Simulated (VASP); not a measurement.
# Si2Ge3 (P6/mmm) in VASP: notebook, part 2 of 2

VASP 6.6.1. Earlier steps stand in the parts before.

## (4) Relaxation of cell and atoms, PBE

INCAR reads:

```
SYSTEM = Si2Ge3
PREC = Accurate
ENCUT = 600
EDIFF = 1E-6
ISMEAR = 0
SIGMA = 0.1
LREAL = .FALSE.
LASPH = .TRUE.
NELM = 60
ALGO = Normal
ISIF = 3
LWAVE = .FALSE.
LCHARG = .FALSE.
GGA = PE
IBRION = 2
NSW = 90
EDIFFG = -0.04
```

KPOINTS reads:

```
Automatic mesh
0
G
  6 6 2
  0 0 0
```

POSCAR reads:

```
Si2Ge3
1.0
    2.7893261400      0.0000000000      0.0000000000
   -1.3946630700      2.4156272900      0.0000000000
    0.0000000000      0.0000000000     13.0966969500
Si Ge
2 3
Direct
    0.0000000000      0.0000000000      0.6000000000
    0.0000000000      0.0000000000      0.4000000000
    0.0000000000      0.0000000000      0.8000000000
    0.0000000000      0.0000000000      0.0000000000
    0.0000000000      0.0000000000      0.2000000000
```

Command:

```
cat potpaw_PBE.64/Si/POTCAR potpaw_PBE.64/Ge_d/POTCAR > POTCAR
mpirun -np 1 vasp_std > vasp.out
```

Run time: 7.8 min. Hardware: 1 thread of Intel Xeon 8259CL, shared host; peak memory 0.26 GiB.

The run converged. Its results:

- Free energy: -22.8591 eV
- Relaxed volume: 18.05 Å³/atom
- Relaxed cell: a = 2.757 Å, b = 2.757 Å, c = 13.708 Å, α = 90.00°, β = 90.00°, γ = 120.00°
- Space group after relaxing (to 0.1 Å): P6/mmm (No. 191)
- Energy gained by relaxing: 36.2 meV/atom
- Ionic steps: 10
- Pressure after relaxing: 0.0 GPa
- Largest force after relaxing: 0.004 eV/Å

Forces on the atoms (eV/Å):
```
Si   0.000  0.000 -0.001
Si   0.000  0.000  0.001
Ge   0.000  0.000 -0.004
Ge   0.000  0.000  0.000
Ge   0.000  0.000  0.004
```

Stress tensor (GPa, compression positive):
```
 0.06  0.00  0.00
 0.00  0.06  0.00
 0.00  0.00 -0.18
```

Step by step:
```
step  energy change (eV)  largest force (eV/Å)  pressure (GPa)  volume (Å³)
   1              0.0000                0.4279            2.06        88.25
   2             -0.1304                0.2296           -0.50        90.99
   3             -0.1539                0.2550            0.01        90.13
   4             -0.1544                0.2526           -0.03        90.22
   5             -0.1543                0.2523           -0.11        90.26
   6             -0.1649                0.2038           -0.12        90.22
   7             -0.1792                0.0668           -0.08        90.09
   8             -0.1802                0.0371            0.11        89.89
   9             -0.1805                0.0441            0.18        89.96
  10             -0.1808                0.0038           -0.02        90.26
```

Final structure:
```
Si Ge
1.0
     2.75744    0.00000    0.00000
    -1.37872    2.38801    0.00000
     0.00000    0.00000   13.70762
Si Ge
2 3
Direct
  0.00000 0.00000 0.59582
  0.00000 0.00000 0.40418
  0.00000 0.00000 0.79433
  0.00000 0.00000 0.00000
  0.00000 0.00000 0.20567
```

Levels at points of the mesh, in eV from the Fermi level:
```
           k point  band 22  band 23  band 24  band 25  band 26  band 27  band 28  band 29
(0.00, 0.00, 0.00)    -5.03    -0.18    -0.11     5.31     7.91     9.11     9.11    10.03
(0.50, 0.00, 0.00)    -5.01    -4.17    -3.68    -3.40    -0.48    -0.07     3.08     4.03
(0.00, 0.00, 0.50)    -2.90    -2.88     2.59     3.25     9.13     9.13     9.73     9.84
(0.50, 0.00, 0.50)    -4.43    -4.37    -3.53    -3.10    -1.61     1.97     2.06     2.65
```

Caveat: the k points lie up to 0.44 Å⁻¹ apart in the final cell; the highest band isn't always empty, so the run may have too few bands.

## (5) Single point, PBE

INCAR reads:

```
SYSTEM = Si2Ge3
PREC = Accurate
ENCUT = 520
EDIFF = 1E-7
ISMEAR = 0
SIGMA = 0.1
LREAL = .FALSE.
LASPH = .TRUE.
NELM = 60
ALGO = Normal
ISIF = 2
LWAVE = .FALSE.
LCHARG = .FALSE.
GGA = PE
NBANDS = 33
```

KPOINTS reads:

```
regular mesh
0
G
  18 18 4
  0 0 0
```

POSCAR reads:

```
Si2Ge3
1.0
    2.7990980370      0.0000000000      0.0000000000
   -1.3995490185      2.4240900077      0.0000000000
    0.0000000000      0.0000000000     13.0244339938
Si Ge
2 3
Direct
    0.0000000000      0.0000000000      0.5939219930
    0.0000000000      0.0000000000      0.4060780070
    0.0000000000      0.0000000000      0.7909895091
    0.0000000000      0.0000000000      0.0000000000
    0.0000000000      0.0000000000      0.2090104909
```

Potentials or basis: VASP PAW PBE potentials, release 64 (Si, Ge_d).

Command:

```
cat potpaw_PBE.64/Si/POTCAR potpaw_PBE.64/Ge_d/POTCAR > POTCAR
mpirun -np 1 vasp_std > vasp.out
```

OUTCAR:

```text
SYSTEM = Si2Ge3
   PREC = Accurate
   ENCUT = 520
   EDIFF = 1E-7
   ISMEAR = 0
   LREAL = .FALSE.
   LASPH = .TRUE.
   NELM = 60
   ISIF = 2
   GGA = PE

 ion  position               nearest neighbor table
   1  0.000  0.000  0.594-   2 2.45   3 2.57
   2  0.000  0.000  0.406-   1 2.45   5 2.57
   3  0.000  0.000  0.791-   1 2.57   4 2.72
   4  0.000  0.000  0.000-   3 2.72   5 2.72
   5  0.000  0.000  0.209-   2 2.57   4 2.72

  LATTYP: Found a hexagonal cell.
 ALAT       =     2.7990980370
 C/A-ratio  =     4.6530824650

  Lattice vectors:

 A1 = (   2.7990980370,   0.0000000000,   0.0000000000)
 A2 = (  -1.3995490185,   2.4240900077,   0.0000000000)
 A3 = (   0.0000000000,   0.0000000000,  13.0244339938)

Analysis of symmetry for initial positions (statically):
=====================================================================
 Subroutine PRICEL returns:
 Original cell was already a primitive cell.

 Routine SETGRP: Setting up the symmetry group for a
 hexagonal supercell.

 Subroutine GETGRP returns: Found 24 space group operations
 (whereof 24 operations were pure point group operations)
 out of a pool of 24 trial point group operations.

The static configuration has the point symmetry D_6h.

Analysis of symmetry for dynamics (positions and initial velocities):
=====================================================================
 Subroutine PRICEL returns:
 Original cell was already a primitive cell.

 Routine SETGRP: Setting up the symmetry group for a
 hexagonal supercell.

 Subroutine GETGRP returns: Found 24 space group operations
 (whereof 24 operations were pure point group operations)
 out of a pool of 24 trial point group operations.

The dynamic configuration has the point symmetry D_6h.

 Subroutine INISYM returns: Found 24 space group operations
 (whereof 24 operations are pure point group operations),
 and found     1 'primitive' translations

----------------------------------------------------------------------------------------

                                     Primitive cell

  volume of cell :      88.3742

  direct lattice vectors                    reciprocal lattice vectors
     2.799098037  0.000000000  0.000000000     0.357257941  0.206262968  0.000000000
    -1.399549018  2.424090008  0.000000000     0.000000000  0.412525936  0.000000000
     0.000000000  0.000000000 13.024433994     0.000000000  0.000000000  0.076778768

  length of vectors
     2.799098037  2.799098037 13.024433994     0.412525936  0.412525936  0.076778768

  position of ions in fractional coordinates (direct lattice)
     0.000000000  0.000000000  0.593921993
     0.000000000  0.000000000  0.406078007
     0.000000000  0.000000000  0.790989509
     0.000000000  0.000000000  0.000000000
     0.000000000  0.000000000  0.209010491

  ion indices of the primitive-cell ions
   primitive index   ion index
                 1           1
                 2           2
                 3           3
                 4           4
                 5           5

----------------------------------------------------------------------------------------

 KPOINTS: regular mesh

Automatic generation of k-mesh.
 Grid dimensions read from file:
 generate k-points for:   18   18    4

 Generating k-lattice:

  Cartesian coordinates                     Fractional coordinates (reciprocal lattice)
     0.019847663  0.011459054  0.000000000     0.055555556 -0.000000000  0.000000000
     0.000000000  0.022918108  0.000000000     0.000000000  0.055555556  0.000000000
     0.000000000  0.000000000  0.019194692     0.000000000  0.000000000  0.250000000

  Length of vectors
     0.022918108  0.022918108  0.019194692

  Shift w.r.t. Gamma in fractional coordinates (k-lattice)
     0.000000000  0.000000000  0.000000000

 Subroutine IBZKPT returns following result:
 ===========================================

 Found    111 irreducible k-points:

 Following reciprocal coordinates:
            Coordinates               Weight
  0.000000  0.000000  0.000000      1.000000
  0.055556  0.000000  0.000000      6.000000
  0.111111  0.000000  0.000000      6.000000
  0.166667  0.000000  0.000000      6.000000
  0.222222  0.000000  0.000000      6.000000
  0.277778  0.000000  0.000000      6.000000
[... 16 lines left out ...]
  0.333333  0.111111  0.000000     12.000000
  0.388889  0.111111  0.000000     12.000000
 [... further k-points ...]
   k-points           NKPTS =    111   k-points in BZ     NKDIM =    111   number of bands    NBANDS=     33
   number of dos      NEDOS =    301   number of ions     NIONS =      5
   total plane-waves  NPLWV =  56448
   dimension x,y,z NGX =    24 NGY =   24 NGZ =   98
   dimension x,y,z NGXF=    48 NGYF=   48 NGZF=  196
   ions per type =               2   3
   NGX,Y,Z   is equivalent  to a cutoff of  14.25, 14.25, 12.51 a.u.
   NGXF,Y,Z  is equivalent  to a cutoff of  28.51, 28.51, 25.02 a.u.
 SYSTEM =  Si2Ge3
   PREC   = accura    normal or accurate (medium, high low for compatibility)
   ISTART =      0    job   : 0-new  1-cont  2-samecut
   ICHARG =      2    charge: 1-file 2-atom 10-const
   ISPIN  =      1    spin polarized calculation?
   LNONCOLLINEAR =      F non collinear calculations
   LSORBIT =      F    spin-orbit coupling
   LASPH  =      T    aspherical Exc in radial PAW
   ENCUT  =  520.0 eV  38.22 Ry    6.18 a.u.   5.20  5.20 24.22*2*pi/ulx,y,z
   NELM   =     60;   NELMIN=  2; NELMDL= -5     # of ELM steps
   EDIFF  = 0.1E-06   stopping-criterion for ELM
   LREAL  =      F    real-space projection
   EDIFFG = 0.1E-05   stopping-criterion for IOM
   NSW    =      0    number of steps for IOM
   IBRION =     -1    ionic relax: 0-MD 1-quasi-New 2-CG
   NFREE  =      0    steps in history (QN), initial steepest desc. (CG)
   ISIF   =      2    stress and relaxation
   ISYM   =      2    0-nonsym 1-usesym 2-fastsym
   POTIM  = 0.5000    time-step for ionic-motion
   TEBEG  =    0.0;   TEEND  =   0.0 temperature during run
   PSTRESS=    0.0 pullay stress
   NELECT =      50.0000    total number of electrons
   NUPDOWN=      -1.0000    fix difference up-down
   EMIN   =  10.00;   EMAX   =-10.00  energy-range for DOS
   EFERMI =   0.00;   METHOD = LEGACY
   ISMEAR =     0;   SIGMA  =   0.10  broadening in eV -4-tet -1-fermi 0-gaus
   EFERMI_NEDOS =   21; number of points for ismear=-14 and -15
   IALGO  =     38    algorithm
   IMIX   =      4    mixing-type and parameters
     AMIX     =   0.40;   BMIX     =  1.00
     AMIX_MAG =   1.60;   BMIX_MAG =  1.00
  volume/ion in A,a.u.               =      17.67       119.28
  Fermi-wavevector in a.u.,A,eV,Ry     =   1.354013  2.558714 24.944268  1.833352
  Thomas-Fermi vector in A             =   2.481220
   LORBIT       =      0    0 simple, 1 ext, 2 COOP (PROOUT), +10 PAW based schemes
   GGA     = PE    functional components
   LHFCALC =     F    Hartree Fock is set to
   AEXX    =    0.0000 exact exchange contribution
   IVDW    =     0    specifies the selected vdW correction
   LEPSILON=     F    determine dielectric tensor
   LRPA    =     F    only Hartree local field effects (RPA)
 non-spin polarized calculation
 Gauss-broadening in eV      SIGMA  =   0.10
  energy-cutoff  :      520.00
  volume of cell :       88.37
 maximum number of plane-waves:      2412
 NGX is ok and might be reduce to    24
   NGX = 11   NGY = 11   NGZ = 49

 number of electron      49.9999961 magnetization

 Free energy of the ion-electron system (eV)
  ---------------------------------------------------
  ext. energy  EPLUGINS =         0.00000000
  ---------------------------------------------------
  free energy    TOTEN  =       -22.84078034 eV

  energy without entropy =      -22.83173256  energy(sigma->0) =      -22.83625645

 E-fermi :   7.3778     XC(G=0): -11.0647

 val. band max:        7.3557804060   @ k =   0.3333   0.2222   0.2500
 cond. band min:       7.3894688120   @ k =   0.2222   0.1111   0.5000
 fundamental gap:      0.0336884060
 Fermi energy:         7.3777680119

 k-point     1 :       0.0000    0.0000    0.0000
  band No.  band energies     occupation
      1     -17.3833      2.00000
      2     -17.3307      2.00000
      3     -17.3307      2.00000
      4     -17.3032      2.00000
      5     -17.3032      2.00000
      6     -17.3029      2.00000
[... 25 lines left out ...]
     32      16.9248      0.00000
     33      18.6550      0.00000
[... 797 lines left out ...]
      3     -17.3406      2.00000
      4     -17.3119      2.00000
      5     -17.2646      2.00000
      6     -17.2529      2.00000
[... 25 lines left out ...]
     32      12.1081      0.00000
     33      12.1606      0.00000

 [... further k-points ...]
[... 5 lines left out ...]
  --------------------------------------------------------------------------------------
  -------------------------------------------------------------------------------------
  Total        0.0383350      0.0383350      0.0198489      0.0000000      0.0000000      0.0000000
  in kB        0.6949933      0.6949933      0.3598497      0.0000000      0.0000000      0.0000000
  external PRESSURE =       0.5832787 kB  Pullay stress =       0.0000000 kB

 VOLUME and BASIS-vectors are now :
 -----------------------------------------------------------------------------
  energy-cutoff  :      520.00
  volume of cell :       88.37
      direct lattice vectors                 reciprocal lattice vectors
     2.799098037  0.000000000  0.000000000     0.357257941  0.206262968  0.000000000
    -1.399549018  2.424090008  0.000000000     0.000000000  0.412525936  0.000000000
     0.000000000  0.000000000 13.024433994     0.000000000  0.000000000  0.076778768

 POSITION                                       TOTAL-FORCE (eV/Angst)
 -----------------------------------------------------------------------------------
      0.00000      0.00000      7.73550         0.000000      0.000000     -0.001948
      0.00000      0.00000      5.28894         0.000000     -0.000000      0.001948
      0.00000      0.00000     10.30219        -0.000000      0.000000     -0.002801
      0.00000      0.00000      0.00000         0.000000      0.000000      0.000000
      0.00000      0.00000      2.72224         0.000000     -0.000000      0.002801
 -----------------------------------------------------------------------------------
    total drift:                                0.000000     -0.000000      0.000000

  FREE ENERGIE OF THE ION-ELECTRON SYSTEM (eV)
  ---------------------------------------------------
  free  energy   TOTEN  =       -22.8407803367 eV

  energy  without entropy=      -22.8317325576  energy(sigma->0) =      -22.83625645
```

OSZICAR:

```text
N       E                     dE             d eps       ncg     rms          rms(c)
DAV:   1     0.412321425206E+03    0.41232E+03   -0.23923E+04  8599   0.374E+03
DAV:   2     0.488652969145E+02   -0.36346E+03   -0.35041E+03  7334   0.777E+02
DAV:   3    -0.194959042333E+02   -0.68361E+02   -0.67148E+02  8628   0.187E+02
DAV:   4    -0.228518067157E+02   -0.33559E+01   -0.33300E+01  8750   0.470E+01
DAV:   5    -0.229304915069E+02   -0.78685E-01   -0.78582E-01  8715   0.782E+00    0.432E+00
DAV:   6    -0.228948597344E+02    0.35632E-01   -0.76196E-01 12595   0.991E+00    0.254E+00
DAV:   7    -0.228564694825E+02    0.38390E-01   -0.47417E-01 11133   0.467E+00    0.169E+00
DAV:   8    -0.228394435709E+02    0.17026E-01   -0.96405E-02 10442   0.361E+00    0.332E-01
DAV:   9    -0.228409622801E+02   -0.15187E-02   -0.18060E-02  8498   0.951E-01    0.291E-01
DAV:  10    -0.228410731905E+02   -0.11091E-03   -0.45352E-04  9639   0.172E-01    0.314E-01
DAV:  11    -0.228407859109E+02    0.28728E-03   -0.16414E-03 10390   0.106E+00    0.111E-01
DAV:  12    -0.228408465040E+02   -0.60593E-04   -0.49196E-04  9582   0.541E-01    0.487E-02
DAV:  13    -0.228407935816E+02    0.52922E-04   -0.10880E-04 10587   0.227E-01    0.367E-02
DAV:  14    -0.228407822905E+02    0.11291E-04   -0.25483E-05 11262   0.228E-01    0.184E-02
DAV:  15    -0.228407808215E+02    0.14690E-05   -0.12442E-05 11713   0.672E-02    0.122E-02
DAV:  16    -0.228407803833E+02    0.43812E-06   -0.30981E-06 11760   0.289E-02    0.775E-03
DAV:  17    -0.228407803367E+02    0.46596E-07   -0.36321E-07  6932   0.211E-02
   1 F= -.22840780E+02 E0= -.22836256E+02  d E =-.904778E-02
```

It took 8.7 min on 1 thread of Intel Xeon 8259CL, shared host; peak memory 0.4 GiB.

What came out:

* Free energy: -22.8408 eV
* Pressure: 0.1 GPa
* Band gap on the k mesh: zero (bands 25 and 26 overlap by 9.94 eV)

Forces in eV/Å, atoms in the order of the input:
```
Si   0.000  0.000 -0.002
Si   0.000  0.000  0.002
Ge   0.000  0.000 -0.003
Ge   0.000  0.000  0.000
Ge   0.000  0.000  0.003
```

Levels at points of the mesh, in eV from the Fermi level:
```tsv
k point	band 21	band 22	band 23	band 24	band 25	band 26	band 27	band 28	band 29	band 30
(0.00, 0.00, 0.00)	-4.92	-4.64	0.88	0.93	7.28	8.31	8.31	8.90	9.38	9.38
(0.50, 0.00, 0.00)	-5.07	-5.05	-4.04	-3.32	-2.83	-0.45	0.17	3.38	4.15	4.31
(0.00, 0.00, 0.50)	-6.20	-2.18	-2.16	3.81	4.91	8.34	8.34	9.10	9.10	10.23
(0.50, 0.00, 0.50)	-5.59	-4.20	-4.15	-3.02	-2.44	-1.97	2.42	2.53	2.75	4.20
```

## (6) The runs side by side

```tsv
task	cell	k mesh	cutoff (eV)	gap on the mesh (eV)	pressure (GPa)	largest force (eV/Å)
single point	a = 2.789, b = 2.789, c = 13.097 Å, angles 90.0, 90.0, 120.0°, 5 atoms, atomic positions A	6 × 6 × 2	520	none	1.9	0.45
single point	a = 2.756, b = 2.756, c = 13.643 Å, angles 90.0, 90.0, 120.0°, 5 atoms, atomic positions B	6 × 6 × 2	520	none	0.0	0.03
relaxation of cell and atoms	relaxed from a = 2.789, b = 2.789, c = 13.097 Å, angles 90.0, 90.0, 120.0°, 5 atoms, atomic positions A	6 × 6 × 2	600	-	0.0	-
single point	a = 2.799, b = 2.799, c = 13.024 Å, angles 90.0, 90.0, 120.0°, 5 atoms, atomic positions C	18 × 18 × 4	520	none	0.1	-
```

Alike in all rows: level PBE; potentials or basis VASP PAW PBE potentials, release 64 (Si, Ge_d); no spin polarisation; smearing gaussian 0.1 eV.

Caveats: some runs use coarse meshes; the highest band isn't always empty, so the run may have too few bands (at least some runs).

Absolute energies hang on the potentials; compare differences alone.

The «fundamental gap» in VASP's log is the distance between the sampled levels on either side of the Fermi energy, which even a metal has on a finite mesh.

Refining the calculation:

There is a warning in the output of one of the VASP runs behind these results (Si2Ge3, PBE, 6×6×2 mesh):

```
Your highest band is occupied at some k-points! Unless you are
performing a calculation for an insulator or semiconductor, without
unoccupied bands, you have included TOO FEW BANDS!! Please increase
the parameter NBANDS in file INCAR to ensure that the highest band
is unoccupied at all k-points. It is always recommended to include
a few unoccupied bands to accelerate the convergence of
molecular-dynamics runs (even for insulators or semiconductors),
since the presence of unoccupied bands improves wavefunction
prediction and helps to suppress 'band-crossings'.
```

With 30 bands the highest one wasn't always empty. A run without an empty band can't tell whether further states should be occupied, and if they should, its results are off.

So the calculation was run again with this line in the INCAR, all else as before:

```
NBANDS = 42
```

The warning no longer appears.

|  | first run | second run |
| --- | --- | --- |
| energy per atom, σ → 0 (eV) | -4.5712 | -4.5782 |
| relaxed volume per atom (Å³) | 18.05 | 17.96 |
| relaxed length of the first cell vector (Å) | 2.757 | 2.760 |
| relaxed length of the third cell vector (Å) | 13.708 | 13.609 |

With the change the energy per atom falls by 0.0070 eV. As far as this setting goes, the second run's values are the better ones. But the second run ends far from its input cell, whose plane waves it kept, so it should be relaxed again from there. The other settings and the input cell are as before, and weren't tested.

Both runs used VASP 6.6.1, the later one in a build with local bug fixes that don't change this comparison. The second took 264 s on one core of an Intel Xeon 6975P-C, on a shared host.
